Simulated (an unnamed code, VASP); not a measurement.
# W (S3(111) boundary in bcc W) in two plane-wave programs, part 3 of 3

One calculation is typed for both programs; each brings its own data sets. How far apart do they land? The structure shown is the start of the unnamed-code relaxation below; VASP solves that cell, so the two are compared at the walk's first step.

VASP 6.6.1 and the unnamed code.

So far: The starting structure; the unnamed code: relaxation, r2SCAN; VASP: single point, r2SCAN, start cell.

## Step 3: VASP: single point, r2SCAN, start cell (continued)

Level of this step: r2SCAN; plane waves and PAW (W) (VASP).

Numbers of over 12 decimals in the logs are rounded to 6 here.

From OUTCAR (step 3):

```text
ion  position               nearest neighbor table
   1  0.000  0.000  0.166-   4 2.74   2 2.74   2 2.74   2 2.74   3 3.16   3 3.16   3 3.16
   2  0.333  0.667  0.196-   5 2.74   3 2.74   1 2.74   3 2.74   1 2.74   1 2.74   3 2.74   4 3.16
                             4 3.16   4 3.16
   3  0.667  0.333  0.226-   6 2.74   4 2.74   4 2.74   4 2.74   2 2.74   2 2.74   2 2.74   5 3.16
                             5 3.16   5 3.16   1 3.16   1 3.16   1 3.16
   4  0.000  0.000  0.256-   1 2.74   7 2.74   3 2.74   3 2.74   3 2.74   5 2.74   5 2.74   5 2.74
                             2 3.16   2 3.16   2 3.16   6 3.16   6 3.16   6 3.16
   5  0.333  0.667  0.287-   2 2.74   8 2.74   6 2.74   4 2.74   6 2.74   4 2.74   4 2.74   6 2.74
                             3 3.16   3 3.16   3 3.16   7 3.16   7 3.16   7 3.16
   6  0.667  0.333  0.317-   3 2.74   5 2.74   7 2.74   5 2.74   7 2.74   7 2.74   5 2.74   9 2.74
                             8 3.16   4 3.16   8 3.16   4 3.16   4 3.16   8 3.16
   7  0.000  0.000  0.347-   4 2.74   6 2.74   8 2.74   6 2.74   8 2.74   6 2.74   8 2.74  10 2.74
                             5 3.16   5 3.16   5 3.16   9 3.16   9 3.16   9 3.16
   8  0.333  0.667  0.378-   5 2.74   7 2.74   7 2.74   7 2.74   9 2.74   9 2.74   9 2.74   6 3.16
                             6 3.16   6 3.16  10 3.16  10 3.16  10 3.16
   9  0.667  0.333  0.408-  10 2.74  10 2.74  10 2.74   8 2.74   8 2.74   8 2.74   6 2.74   7 3.16
                             7 3.16   7 3.16
  10  0.000  0.000  0.438-  12 2.74   9 2.74   9 2.74   9 2.74   7 2.74  11 3.16  11 3.16  11 3.16
                             8 3.16   8 3.16   8 3.16
  11  0.333  0.667  0.499-  14 2.74  12 2.74  12 2.74  12 2.74  13 3.16  10 3.16  13 3.16  10 3.16
                            10 3.16  13 3.16
  12  0.000  0.000  0.529-  15 2.74  10 2.74  13 2.74  11 2.74  13 2.74  11 2.74  13 2.74  11 2.74
                            14 3.16  14 3.16  14 3.16
  13  0.667  0.333  0.559-  16 2.74  14 2.74  14 2.74  14 2.74  12 2.74  12 2.74  12 2.74  15 3.16
                            15 3.16  15 3.16  11 3.16  11 3.16  11 3.16
  14  0.333  0.667  0.589-  11 2.74  17 2.74  13 2.74  13 2.74  13 2.74  15 2.74  15 2.74  15 2.74
                            12 3.16  12 3.16  12 3.16  16 3.16  16 3.16  16 3.16
  15  0.000  0.000  0.620-  12 2.74  18 2.74  16 2.74  14 2.74  16 2.74  14 2.74  16 2.74  14 2.74
                            13 3.16  13 3.16  13 3.16  17 3.16  17 3.16  17 3.16
  16  0.667  0.333  0.650-  13 2.74  19 2.74  15 2.74  17 2.74  17 2.74  15 2.74  15 2.74  17 2.74
                            14 3.16  18 3.16  14 3.16  18 3.16  18 3.16  14 3.16
  17  0.333  0.667  0.680-  20 2.74  14 2.74  16 2.74  18 2.74  16 2.74  18 2.74  18 2.74  16 2.74
                            19 3.16  19 3.16  19 3.16  15 3.16  15 3.16  15 3.16
  18  0.000  0.000  0.710-  21 2.74  15 2.74  19 2.74  19 2.74  19 2.74  17 2.74  17 2.74  17 2.74
                            20 3.16  20 3.16  20 3.16  16 3.16  16 3.16  16 3.16
  19  0.667  0.333  0.741-  16 2.74  18 2.74  18 2.74  18 2.74  20 2.74  20 2.74  20 2.74  17 3.16
                            17 3.16  17 3.16  21 3.16  21 3.16  21 3.16
  20  0.333  0.667  0.771-  17 2.74  19 2.74  21 2.74  19 2.74  21 2.74  21 2.74  19 2.74  18 3.16
                            18 3.16  18 3.16
  21  0.000  0.000  0.801-  18 2.74  20 2.74  20 2.74  20 2.74  19 3.16  19 3.16  19 3.16

  LATTYP: Found a hexagonal cell.
 ALAT       =     4.4757030822
 C/A-ratio  =     6.7443214690

 Subroutine GETGRP returns: Found  6 space group operations
 (whereof  6 operations were pure point group operations)

The static configuration has the point symmetry C_3v.

 Found      7 irreducible k-points:

   k-points           NKPTS =      7   k-points in BZ     NKDIM =      7   number of bands    NBANDS=     84

   dimension x,y,z NGX =    36 NGY =   36 NGZ =  240
   dimension x,y,z NGXF=    72 NGYF=   72 NGZF=  480

   ENCUT  =  580.0 eV  42.63 Ry    6.53 a.u.   8.79  8.79 59.27*2*pi/ulx,y,z

   NELECT =     126.0000    total number of electrons

 k-points in reciprocal lattice and weights: Automatic mesh
   0.00000000  0.00000000  0.00000000       0.028
   0.16666667  0.00000000  0.00000000       0.167
   0.33333333  0.00000000  0.00000000       0.167
   0.50000000  0.00000000  0.00000000       0.083
   0.16666667  0.16666667  0.00000000       0.167
   0.33333333  0.16666667  0.00000000       0.333
   0.33333333  0.33333333  0.00000000       0.056

 average (electrostatic) potential at core
       1 -47.9131       2 -47.6399       3 -47.9748       4 -47.8667       5 -47.9066
       6 -47.8662       7 -47.8448       8 -47.9340       9 -47.8075      10 -47.6557
      11 -48.0370      12 -47.4697      13 -47.9386      14 -47.7810      15 -47.8788
      16 -47.7898      17 -47.9506      18 -47.8630      19 -48.0009      20 -47.6157
      21 -47.9240

 E-fermi :   3.3356

 k-point     1 :       0.0000    0.0000    0.0000
  band No.  band energies     occupation
    ...
     59       2.1106      1.99999
     60       2.4467      1.99973
     61       2.5435      1.99927
     62       2.6385      1.99813
     63       3.2005      1.59171
     64       3.4710      0.41218
     65       3.6542      0.07935
     66       4.3532      0.00008
     67       4.8170      0.00000
     68       4.8170      0.00000
    ...

 k-point     2 :       0.1667    0.0000    0.0000
  band No.  band energies     occupation
    ...
     59       2.4099      1.99981
     60       2.6300      1.99827
     61       2.7278      1.99543
     62       2.9027      1.97390
     63       3.3243      1.06181
     64       3.6064      0.12564
     65       3.7989      0.01924
     66       4.3012      0.00013
     67       4.3188      0.00011
     68       4.3829      0.00006
    ...

 k-point     3 :       0.3333    0.0000    0.0000
  band No.  band energies     occupation
    ...
     60       3.1024      1.82228
     61       3.1063      1.81700
     62       3.1705      1.67884
     63       3.3555      0.90474
     64       3.4070      0.65693
     65       3.6343      0.09621
     66       3.6366      0.09412
     67       3.7290      0.03831
     68       3.9861      0.00299
     69       4.1096      0.00086
    ...

  Total      -29.8343816    -29.8343816    -32.0857649      0.0000000      0.0000000     -0.0000000
  in kB      -91.2798516    -91.2798516    -98.1680764      0.0000000      0.0000000     -0.0000000
  external PRESSURE =     -93.5759266 kB  Pullay stress =       0.0000000 kB

  energy-cutoff  :      580.00
  volume of cell :      523.66
      direct lattice vectors                 reciprocal lattice vectors
     4.475703082  0.000000000  0.000000000     0.223428584  0.128996553  0.000000000
    -2.237851541  3.876072569  0.000000000     0.000000000  0.257993106  0.000000000
     0.000000000  0.000000000 30.185580386     0.000000000  0.000000000  0.033128401

 POSITION                                       TOTAL-FORCE (eV/Angst)
 -----------------------------------------------------------------------------------
      0.00000      0.00000      5.00000        -0.000000     -0.000000      2.941939
     -0.00000      2.58405      5.91360        -0.000000     -0.000000     -0.016567
      2.23785      1.29202      6.82720         0.000000      0.000000     -1.190957
      0.00000      0.00000      7.74080         0.000000     -0.000000     -1.211101
     -0.00000      2.58405      8.65440        -0.000000      0.000000     -0.410874
      2.23785      1.29202      9.56800         0.000000      0.000000      0.361696
      0.00000      0.00000     10.48159        -0.000000      0.000000      0.483088
     -0.00000      2.58405     11.39519        -0.000000      0.000000      1.250707
      2.23785      1.29202     12.30879         0.000000     -0.000000      1.045296
      0.00000      0.00000     13.22239         0.000000      0.000000      0.195159
     -0.00000      2.58405     15.04959        -0.000000     -0.000000     -1.771364
      0.00000      0.00000     15.96319         0.000000     -0.000000     -0.427079
      2.23785      1.29202     16.87679         0.000000     -0.000000     -0.233583
     -0.00000      2.58405     17.79039         0.000000     -0.000000     -0.657075
      0.00000      0.00000     18.70399         0.000000      0.000000     -0.097165
      2.23785      1.29202     19.61759        -0.000000      0.000000     -0.087725
     -0.00000      2.58405     20.53118        -0.000000     -0.000000      0.222977
      0.00000      0.00000     21.44478        -0.000000     -0.000000      1.441462
      2.23785      1.29202     22.35838         0.000000     -0.000000      1.166238
     -0.00000      2.58405     23.27198         0.000000     -0.000000     -0.063495
      0.00000      0.00000     24.18558        -0.000000      0.000000     -2.941578
 -----------------------------------------------------------------------------------
    total drift:                                0.000000     -0.000000     -0.036406

  FREE ENERGIE OF THE ION-ELECTRON SYSTEM (eV)
  ---------------------------------------------------
  free  energy   TOTEN  =     -1067.2095982436 eV

  energy  without entropy=    -1066.7028112241  energy(sigma->0) =    -1066.95620473

 total charge
# of ion       s       p       d       tot
------------------------------------------
    1        0.599   0.342   3.998   4.939
    2        0.664   0.624   4.071   5.359
    3        0.633   0.647   4.075   5.355
    4        0.649   0.714   4.162   5.525
    5        0.653   0.739   4.148   5.541
    6        0.651   0.732   4.160   5.543
    7        0.650   0.714   4.161   5.525
    8        0.630   0.674   4.072   5.376
    9        0.647   0.616   4.066   5.329
   10        0.624   0.560   3.996   5.180
   11        0.587   0.506   3.885   4.979
   12        0.683   0.698   4.140   5.521
   13        0.636   0.654   4.074   5.364
   14        0.648   0.715   4.171   5.535
   15        0.654   0.735   4.150   5.538
   16        0.650   0.734   4.172   5.555
   17        0.655   0.736   4.141   5.532
   18        0.648   0.714   4.162   5.524
   19        0.633   0.651   4.067   5.351
   20        0.665   0.627   4.072   5.364
   21        0.599   0.345   3.993   4.936
--------------------------------------------------
tot         13.459  13.479  85.934 112.872

[... 3 further parts left out ...]
```

The data set W keeps the semicore shell frozen, which is cheaper and a little less accurate.

## Step 4: Comparison

Known differences besides the potentials themselves: VASP keeps PBE cores, the unnamed code makes them for the functional; the data sets hold 294 valence electrons in the unnamed code (on its PAW soft_1 files) and 126 in VASP; the cutoff is 500 eV in the unnamed code and 580 eV in VASP. Total energies have different zeros and are not compared.

Forces on 7 of the 21 atoms, those with the largest forces and the largest differences (eV/Å; atoms numbered as in POSCAR):

```csv
atom,"unnamed code x, y, z","VASP x, y, z"
W1,"0.000, 0.000, 2.693","0.000, 0.000, 2.942"
W3,"0.000, 0.000, -1.307","0.000, 0.000, -1.191"
W8,"0.000, 0.000, 1.376","0.000, 0.000, 1.251"
W11,"0.000, 0.000, -2.004","0.000, 0.000, -1.771"
W18,"0.000, 0.000, 1.407","0.000, 0.000, 1.441"
W19,"0.000, 0.000, 1.268","0.000, 0.000, 1.166"
W21,"0.000, 0.000, -2.694","0.000, 0.000, -2.942"
```

The forces differ by 66 meV/Å r.m.s., which is 9.4 % of the r.m.s. force of 0.698 eV/Å (both taken over all components).

## Step 5: Outcome

```json
{"r.m.s. force difference (single point, r2SCAN, start cell)": "9.4 % of the r.m.s. force"}
```

In words: The r.m.s. force difference is 9.4 % of the r.m.s. force (single point, r2SCAN, start cell), beyond the 3 % picked in this series as the mark of a large difference. The data sets hold unlike numbers of valence electrons (294 in the unnamed code and 126 in VASP), so part of the differences may come from the potentials. What causes the difference of the single point, r2SCAN, start cell pair stays open here. VASP runs on this material, other cells and data sets included, that failed, at least at their first try: single point, r2SCAN (not converged) and single point, r2SCAN (timeout). Such differences can come from data sets, numerical settings and the points named under the comparisons, not from the functional's error against experiment.

What the underlying runs cost (r2SCAN, W, 21 atoms, k-mesh 6×6×1), on shared hosts:

| program | run | cutoff | hardware | wall time |
| --- | --- | --- | --- | --- |
| VASP | SCF | 580 eV | 4 MPI ranks of Intel Xeon Platinum 8375C at 2.90GHz (Ice Lake) | not given |
| unnamed code | relaxation of atoms | 500 eV | 4 threads of Arm Neoverse V1 | 5 min |

[Lines on the potential files, build, host, timing and source positions are cut from VASP's logs without a mark.]

[Logs are printed without paths, hosts, clocks, repeated set-up lines and the standing remarks that a program may print on its own settings, such as how far it seeks lower states.]

[Hosts, paths, dates, database ids (printed as entryN), source tags and the programs' standing remarks are cut or masked in the printed files.]

[VASP runs that did not converge can be left out without a line of their own.]
